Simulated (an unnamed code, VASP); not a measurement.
## Two plane-wave programs on MgO

```
Mg O
1.0
     3.40101    0.00000    0.00000
    -1.70051    2.94536    0.00000
     0.00000    0.00000    4.71345
Mg O
2 2
Direct
  0.33333 0.66667 0.00216
  0.66667 0.33333 0.50216
  0.33333 0.66667 0.40244
  0.66667 0.33333 0.90244
```

Alike in both runs: task single point; functional LDA; k mesh 9 × 9 × 6; occupations gaussian, width 0.05 eV; no spin polarisation.

|  | VASP | unnamed code |
| --- | --- | --- |
| version | VASP 6.6.1 | unnamed code |
| potentials or method | VASP PAW LDA potentials, release 64 (Mg_sv, O), cutoff 600 eV | scalar-relativistic, plane waves, PAW |
| valence electrons in the cell | 32 | 32 |

```csv
,VASP,unnamed code,unnamed code less VASP
gap on the k mesh at the Fermi level (eV),3.26,3.25,-0.012
least direct gap on the mesh (eV),3.26,3.25,-0.012
rms of the force components (eV/Å),0.591,0.567,-0.0241
```

LDA's correlation is that of Perdew and Zunger in VASP and of Perdew and Wang (1992) in the unnamed code. Atom by atom the forces differ by 0.024 eV/Å (rms over components).

Noted on VASP's run: the cutoff is short for stress, so the pressure is rough.

Refining the calculation:

A setting needs another look in the VASP run above. ENCUT = 600 eV leaves little margin over the default cutoff (ENMAX) of the Mg_sv potential. An incomplete basis shows most in the stress, where it acts as a false pressure (Pulay stress), and so also in a relaxed cell. The usual choice for stresses is about 1.3 times the largest ENMAX.

So the calculation was run again with this line in the INCAR, and nothing else changed:

```
ENCUT = 650
```

|  | first run | second run |
| --- | --- | --- |
| pressure (GPa) | -3.80 | -4.11 |
| gap on the k mesh (eV) | 3.26 | 3.26 |
| largest force on an atom (eV/Å) | 1.024 | 1.025 |

With the change the pressure falls by 0.31 GPa. As far as this setting goes, the second run's values are the better ones. The other settings and the input cell are as before, and weren't tested.

Both runs used VASP 6.6.1, the later one in a build with local bug fixes that don't change this comparison.

Launch commands:

- VASP: `mpirun -np 1 vasp_std > vasp.out`
- unnamed code: `dft run input.yaml --threads 1 --pin off --max-ram 1228MiB --backend cpu --events-out ev --progress --plain --runs-dir out`
